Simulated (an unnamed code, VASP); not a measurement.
# HfTe2 in two plane-wave programs, part 2 of 3

Wanted: the spread between two codes on one cell, functional and k mesh. The cell is taken from a series of runs on this material, whose earlier steps may have relaxed, scaled, displaced or heated it; both programs get it as it stands.

VASP 6.6.1 and the unnamed code.

So far: Set-up; the unnamed code: zone-centre phonons, LDA.

### Step 3. VASP: zone-centre phonons, LDA

Level of this step: LDA; plane waves and PAW (Hf_pv, Te) (VASP).

The same cell, functional (in two slightly different forms), mesh and smearing now go to VASP, with its own data sets.

Lines of VASP's logs that name or quote its potential files are left out.

File INCAR:

```
SYSTEM = HfTe2
PREC = Accurate
ENCUT = 500
EDIFF = 1E-08
NELM = 120
ISMEAR = 0
SIGMA = 0.02
LREAL = .FALSE.
ALGO = Normal
GGA = CA
NBANDS = 17
LASPH = .TRUE.
LORBIT = 11
LWAVE = .FALSE.
LCHARG = .FALSE.
ISIF = 2
LDIPOL = .TRUE.
IDIPOL = 3
DIPOL = 0.5 0.5 0.323
LVHAR = .TRUE.
IBRION = 8
GGA_COMPAT = .FALSE.
EFERMI = MIDGAP
NELMDL = -8
KPAR = 2
```

File POSCAR:

```
HfTe2
1.0
    3.8399401000      0.0000000000      0.0000000000
   -1.9199700500      3.2925600749      0.0000000000
    0.0000000000      0.0000000000     31.0000000000
Hf Te
1 2
Direct
    0.3324399800      0.6648799600      0.3225806452
    0.6671133433      0.3342266866      0.3814470685
    0.6671133433      0.3342266866      0.2637142219
```

File KPOINTS:

```
Automatic mesh
0
Gamma
12 12 1
0 0 0
```

PAW data sets: Hf_pv and Te (LDA family, release 64).

The run is started by

```console
$ mpirun -np 2 vasp_std
```

What it wrote:

```text
[banner, memory and clock lines left out]
running    2 mpi-ranks, on    1 nodes
 distrk:  each k-point on    1 cores,    2 groups
 distr:  one band on    1 cores,    1 groups

 POSCAR found type information on POSCAR HfTe
 POSCAR found :  2 types and       3 ions
 LDA part: xc-table for (Slater(with rela. corr.)+CA(PZ))
 , standard interpolation
 POSCAR, INCAR and KPOINTS ok, starting setup
 FFT: planning ... GRIDC
 FFT: planning ... GRID_SOFT
 FFT: planning ... GRID
 WAVECAR not read
 entering main loop
       N       E                     dE             d eps       ncg     rms          rms(c)
DAV:   1     0.921593620797E+02    0.92159E+02   -0.85718E+03  1846   0.865E+02
DAV:   2    -0.116578255348E+02   -0.10382E+03   -0.10164E+03  2029   0.149E+02
DAV:   3    -0.208598636215E+02   -0.92020E+01   -0.91680E+01  2173   0.437E+01
DAV:   4    -0.210930290632E+02   -0.23317E+00   -0.23293E+00  2360   0.768E+00
DAV:   5    -0.210956494583E+02   -0.26204E-02   -0.26197E-02  2326   0.870E-01
DAV:   6    -0.210957257965E+02   -0.76338E-04   -0.76330E-04  2372   0.104E-01
DAV:   7    -0.210957270906E+02   -0.12941E-05   -0.12941E-05  2350   0.149E-02
DAV:   8    -0.210957271275E+02   -0.36925E-07   -0.36822E-07  2335   0.196E-03    0.434E+01
DAV:   9    -0.202544907116E+02    0.84124E+00   -0.29987E+00  1607   0.724E+00    0.310E+01
DAV:  10    -0.202355080866E+02    0.18983E-01   -0.18126E+00  1822   0.645E+00    0.115E+01
DAV:  11    -0.201246311156E+02    0.11088E+00   -0.49095E-01  1786   0.305E+00    0.827E-01
DAV:  12    -0.201239517576E+02    0.67936E-03   -0.35208E-02  1890   0.890E-01    0.110E+00
DAV:  13    -0.201238064860E+02    0.14527E-03   -0.59414E-03  1732   0.382E-01    0.311E-01
DAV:  14    -0.201238398430E+02   -0.33357E-04   -0.97788E-04  1742   0.160E-01    0.328E-01
[...]
DAV:  25    -0.201246995545E+02   -0.22060E-05   -0.30950E-08  1616   0.562E-04    0.216E-03
DAV:  26    -0.201247009410E+02   -0.13865E-05   -0.27747E-08  1579   0.590E-04    0.293E-04
DAV:  27    -0.201247022217E+02   -0.12807E-05   -0.15500E-08  1414   0.320E-04    0.335E-04
DAV:  28    -0.201247028756E+02   -0.65395E-06   -0.80043E-09  1413   0.215E-04    0.375E-04
DAV:  29    -0.201247031130E+02   -0.23734E-06   -0.89776E-10  1506   0.114E-04    0.425E-04
DAV:  30    -0.201247032175E+02   -0.10453E-06   -0.23999E-10  1461   0.951E-05    0.578E-05
DAV:  31    -0.201247032385E+02   -0.21020E-07    0.55928E-10  1295   0.453E-05    0.642E-05
DAV:  32    -0.201247032485E+02   -0.99415E-08    0.65501E-10  1096   0.223E-05
   1 F= -.20124703E+02 E0= -.20124703E+02  d E =-.749511E-07
 Linear response reoptimize wavefunctions to high precision
DAV:   1    -0.201247032518E+02   -0.32812E-08    0.67615E-10  1449   0.137E-05
DAV:   2    -0.201247032517E+02    0.14552E-10    0.69559E-10   803   0.467E-06
 Linear response DOF=           6
 Linear response progress:
  Degree of freedom:   1/  6
       N       E                     dE             d eps       ncg     rms          rms(c)
RMM:   1    -0.211232032941E+00   -0.21123E+00    0.48038E+00  2719   0.128E+01
RMM:   2    -0.219891361978E+00   -0.86593E-02   -0.39333E-02  3830   0.122E+00    0.601E-01
RMM:   3    -0.219663121804E+00    0.22824E-03   -0.22598E-03  5321   0.218E-01    0.279E-01
RMM:   4    -0.219400417590E+00    0.26270E-03   -0.21523E-04  5498   0.648E-02    0.174E-01
RMM:   5    -0.219191725488E+00    0.20869E-03   -0.34949E-05  5472   0.316E-02    0.206E-02
RMM:   6    -0.219171309508E+00    0.20416E-04   -0.55095E-06  5624   0.951E-03    0.589E-03
RMM:   7    -0.219169869185E+00    0.14403E-05   -0.16036E-06  5710   0.303E-03    0.366E-03
RMM:   8    -0.219168742367E+00    0.11268E-05   -0.24798E-07  5810   0.113E-03    0.136E-03
RMM:   9    -0.219167811508E+00    0.93086E-06    0.15247E-06  5918   0.509E-04    0.687E-05
RMM:  10    -0.219167664469E+00    0.14704E-06    0.86264E-07  5870   0.223E-04    0.847E-05
RMM:  11    -0.219167584708E+00    0.79761E-07    0.66329E-07  6057   0.119E-04    0.202E-05
[...]
Linear response progress:
  Degree of freedom:   2/  6
       N       E                     dE             d eps       ncg     rms          rms(c)
RMM:   1    -0.210863251275E+00   -0.21086E+00    0.48110E+00  1577   0.129E+01
RMM:   2    -0.219682601403E+00   -0.88194E-02   -0.39302E-02  2236   0.122E+00    0.610E-01
RMM:   3    -0.219442864933E+00    0.23974E-03   -0.22825E-03  3104   0.219E-01    0.288E-01
RMM:   4    -0.219178691226E+00    0.26417E-03   -0.20069E-04  3148   0.646E-02    0.178E-01
RMM:   5    -0.218972396083E+00    0.20630E-03   -0.38554E-05  3132   0.323E-02    0.232E-02
RMM:   6    -0.218949412183E+00    0.22984E-04   -0.34412E-06  3325   0.101E-02    0.658E-03
RMM:   7    -0.218947771665E+00    0.16405E-05    0.21175E-06  3305   0.338E-03    0.411E-03
RMM:   8    -0.218946535636E+00    0.12360E-05    0.20107E-06  3420   0.127E-03    0.185E-03
RMM:   9    -0.218945833798E+00    0.70184E-06    0.10318E-06  3457   0.577E-04    0.438E-04
RMM:  10    -0.218945465453E+00    0.36835E-06    0.79302E-07  3545   0.279E-04    0.197E-04
RMM:  11    -0.218945403559E+00    0.61894E-07    0.57076E-07  3413   0.131E-04    0.114E-04
RMM:  12    -0.218945344020E+00    0.59539E-07    0.32010E-07  3213   0.851E-05    0.379E-05
[...]
RMM:   7    -0.253722370356E+00    0.37714E-05   -0.73658E-05  3164   0.293E-02    0.345E-02
RMM:   8    -0.253696257300E+00    0.26113E-04   -0.70434E-06  3165   0.936E-03    0.468E-02
RMM:   9    -0.253874686543E+00   -0.17843E-03   -0.28216E-05  2684   0.151E-02    0.510E-02
RMM:  10    -0.253870280152E+00    0.44064E-05    0.59391E-06  3342   0.382E-03    0.337E-02
RMM:  11    -0.253872250311E+00   -0.19702E-05    0.12683E-06  3065   0.153E-03    0.302E-02
RMM:  12    -0.253902381848E+00   -0.30132E-04    0.54604E-07  2767   0.350E-03    0.747E-03
RMM:  13    -0.253912723493E+00   -0.10342E-04    0.13316E-06  2983   0.235E-03    0.156E-02
RMM:  14    -0.253916722346E+00   -0.39989E-05    0.13869E-06  3211   0.838E-04    0.102E-02
[...]
RMM:  23    -0.253921846379E+00    0.72705E-07    0.57544E-08  3032   0.190E-05    0.334E-05
RMM:  24    -0.253921812927E+00    0.33452E-07    0.66594E-08  3120   0.104E-05    0.126E-05
RMM:  25    -0.253921800994E+00    0.11933E-07    0.17282E-08  2932   0.799E-06    0.497E-06
RMM:  26    -0.253921819071E+00   -0.18077E-07    0.68663E-09  2690   0.342E-06    0.440E-06
RMM:  27    -0.253921847774E+00   -0.28703E-07    0.10617E-08  2507   0.264E-06    0.336E-06
RMM:  28    -0.253921871542E+00   -0.23768E-07    0.51417E-09  2144   0.176E-06    0.312E-06
RMM:  29    -0.253921903873E+00   -0.32331E-07    0.46327E-09  2199   0.181E-06    0.108E-06
RMM:  30    -0.253921911330E+00   -0.74564E-08    0.29907E-09  1715   0.127E-06    0.267E-07
 first order change of Fermi-energy  -0.36804E-01
 force on displaced ion       1 direction 3 :  -0.000  -0.002 -14.573
 Linear response progress:
  Degree of freedom:   4/  6
       N       E                     dE             d eps       ncg     rms          rms(c)
RMM:   1    -0.432548192999E-01   -0.43255E-01    0.41453E-02  6152   0.103E+00
RMM:   2    -0.441135818108E-01   -0.85876E-03   -0.20334E-03  4588   0.239E-01    0.272E-01
RMM:   3    -0.442003956330E-01   -0.86814E-04   -0.27205E-04  4360   0.875E-02    0.168E-01
RMM:   4    -0.444102625496E-01   -0.20987E-03   -0.10164E-04  4238   0.526E-02    0.835E-03
RMM:   5    -0.443959097735E-01    0.14353E-04   -0.55737E-06  4620   0.135E-02    0.510E-03
RMM:   6    -0.443842124561E-01    0.11697E-04   -0.84036E-07  4520   0.491E-03    0.285E-03
RMM:   7    -0.443821094606E-01    0.21030E-05   -0.10305E-07  4805   0.142E-03    0.148E-03
RMM:   8    -0.443817971246E-01    0.31234E-06    0.19503E-08  4911   0.439E-04    0.583E-04
RMM:   9    -0.443818968215E-01   -0.99697E-07   -0.11195E-08  4790   0.144E-04    0.238E-04
RMM:  10    -0.443820519566E-01   -0.15514E-06    0.44264E-09  4776   0.732E-05    0.471E-05
RMM:  11    -0.443820468904E-01    0.50662E-08    0.12001E-09  5023   0.198E-05    0.187E-05
 first order change of Fermi-energy  -0.25554E-03
 force on displaced ion       2 direction 1 :  -2.444   0.019  -0.003
 Linear response progress:
  Degree of freedom:   5/  6
       N       E                     dE             d eps       ncg     rms          rms(c)
RMM:   1    -0.430589529111E-01   -0.43059E-01    0.40227E-02  3562   0.102E+00
RMM:   2    -0.439307019749E-01   -0.87175E-03   -0.20380E-03  2681   0.238E-01    0.272E-01
RMM:   3    -0.440183446060E-01   -0.87643E-04   -0.24917E-04  2512   0.859E-02    0.167E-01
RMM:   4    -0.442353774452E-01   -0.21703E-03   -0.10299E-04  2455   0.533E-02    0.797E-03
RMM:   5    -0.442182546380E-01    0.17123E-04   -0.55758E-06  2661   0.138E-02    0.530E-03
RMM:   6    -0.442076795318E-01    0.10575E-04   -0.78815E-07  2622   0.492E-03    0.307E-03
RMM:   7    -0.442053272683E-01    0.23523E-05   -0.19297E-07  2819   0.143E-03    0.209E-03
RMM:   8    -0.442049095633E-01    0.41770E-06    0.19048E-08  2636   0.599E-04    0.715E-04
RMM:   9    -0.442050258417E-01   -0.11628E-06    0.39343E-10  2778   0.195E-04    0.191E-04
RMM:  10    -0.442051500743E-01   -0.12423E-06    0.18989E-09  2863   0.814E-05    0.642E-05
RMM:  11    -0.442051560981E-01   -0.60238E-08    0.14720E-09  2854   0.276E-05    0.183E-05
 first order change of Fermi-energy   0.51279E+00
 force on displaced ion       2 direction 2 :  -0.000  -2.234  -0.055
 Linear response progress:
  Degree of freedom:   6/  6
       N       E                     dE             d eps       ncg     rms          rms(c)
RMM:   1    -0.105071446639E+00   -0.10507E+00    0.12281E-03  3738   0.158E+00
RMM:   2    -0.785512595949E-01    0.26520E-01   -0.12939E-02  2883   0.525E-01    0.529E-01
RMM:   3    -0.757388189874E-01    0.28124E-02   -0.11866E-02  2737   0.345E-01    0.267E-01
RMM:   4    -0.744139750445E-01    0.13248E-02   -0.15216E-03  2198   0.139E-01    0.178E-01
RMM:   5    -0.744806677774E-01   -0.66693E-04   -0.10761E-04  2476   0.464E-02    0.398E-02
RMM:   6    -0.745585962514E-01   -0.77928E-04   -0.14656E-05  2732   0.159E-02    0.149E-02
RMM:   7    -0.746155828275E-01   -0.56987E-04   -0.30682E-06  2664   0.715E-03    0.583E-03
RMM:   8    -0.746432144404E-01   -0.27632E-04   -0.88424E-07  2564   0.310E-03    0.235E-03
RMM:   9    -0.746693150985E-01   -0.26101E-04   -0.80127E-07  2616   0.254E-03    0.162E-03
RMM:  10    -0.747024073815E-01   -0.33092E-04   -0.80948E-07  2581   0.220E-03    0.678E-04
RMM:  11    -0.747148984976E-01   -0.12491E-04   -0.43008E-07  2790   0.140E-03    0.480E-04
RMM:  12    -0.747304926959E-01   -0.15594E-04   -0.41128E-07  2593   0.126E-03    0.215E-04
RMM:  13    -0.747303667702E-01    0.12593E-06   -0.81441E-08  2839   0.586E-04    0.155E-04
RMM:  14    -0.747312262755E-01   -0.85951E-06   -0.11826E-07  2770   0.563E-04    0.110E-04
[...]
RMM:  19    -0.747282096359E-01    0.15622E-06    0.59360E-09  2665   0.234E-05    0.526E-06
RMM:  20    -0.747281666468E-01    0.42989E-07    0.71408E-09  2538   0.134E-05    0.359E-06
RMM:  21    -0.747281903672E-01   -0.23720E-07    0.43847E-10  2374   0.553E-06    0.139E-06
RMM:  22    -0.747282163733E-01   -0.26006E-07    0.10278E-09  2338   0.477E-06    0.176E-06
RMM:  23    -0.747282696774E-01   -0.53304E-07    0.14176E-09  2297   0.356E-06    0.975E-07
RMM:  24    -0.747283017965E-01   -0.32119E-07    0.40470E-10  1820   0.229E-06    0.397E-07
RMM:  25    -0.747283143514E-01   -0.12555E-07   -0.15834E-10  1803   0.187E-06    0.111E-07
RMM:  26    -0.747283190315E-01   -0.46801E-08   -0.96412E-10  1518   0.162E-06    0.153E-07
 first order change of Fermi-energy   0.95944E+00
 force on displaced ion       2 direction 3 :   0.000  -0.021  -8.648
 Linear response finished
```

### A fault in the set-up: the dipole correction in a response run

The input of VASP's phonon run in step 3 combines linear response (IBRION = 8) with the dipole correction (LDIPOL). VASP doesn't warn of that, but in this version the combination can spoil the modes that move atoms along the normal. The modes show it: a free slab can be moved in any direction at no cost, so three of them must be zero, yet only two lie within 10 cm⁻¹ of zero.

The rerun leaves the dipole correction out. Changes to INCAR:

```diff
-LDIPOL = .TRUE.
-IDIPOL = 3
-DIPOL = 0.5 0.5 0.323
-LVHAR = .TRUE.
-KPAR = 2
+KPAR = 16
```

KPAR shares the k points among the ranks. The runs side by side:

| run | LDIPOL |
| --- | --- |
| first run | on |
| rerun | off |
| finite displacements | on |

The modes in cm⁻¹, with imaginary ones negative and each column sorted, so that a row need not be the same vibration throughout:

| no. | first run | rerun | finite displacements |
| --- | --- | --- | --- |
| 1 | -14.7 | -0.1 | 0.0 |
| 2 | -0.1 | 0.0 | 0.0 |
| 3 | 0.0 | 0.0 | 0.0 |
| 4 | 56.7 | 56.7 | 56.6 |
| 5 | 59.7 | 59.7 | 59.6 |
| 6 | 123.8 | 123.8 | 123.8 |
| 7 | 129.1 | 129.1 | 129.0 |
| 8 | 160.7 | 160.7 | 160.7 |
| 9 | 182.9 | 180.7 | 181.0 |

Finite displacements (IBRION = 6) are an independent check, and do work with the dipole correction. Row by row, the rerun and that check differ by at most 0.3 cm⁻¹. The first run was on 2 MPI ranks of Intel Xeon 6975P-C (Granite Rapids), shared host. The new runs used another build of VASP 6.6.1, on 16 MPI ranks of AMD EPYC (Zen 3) in a virtual machine, shared host.

Row by row, the first run and the rerun differ most at no. 1 (-14.7 against -0.1 cm⁻¹). The new values replace the first ones. The other numbers above are still those of the first settings.

(Continued in part 3 of 3.)

[Lines on the potential files, build, host, timing and source positions are cut from VASP's logs without a mark.]

[Logs are printed without paths, hosts, clocks, repeated set-up lines and the standing remarks that a program may print on its own settings, such as how far it seeks lower states.]

[Hosts, paths, dates, database ids (printed as entryN), source tags and the programs' standing remarks are cut or masked in the printed files.]

[VASP runs that did not converge can be left out without a line of their own.]
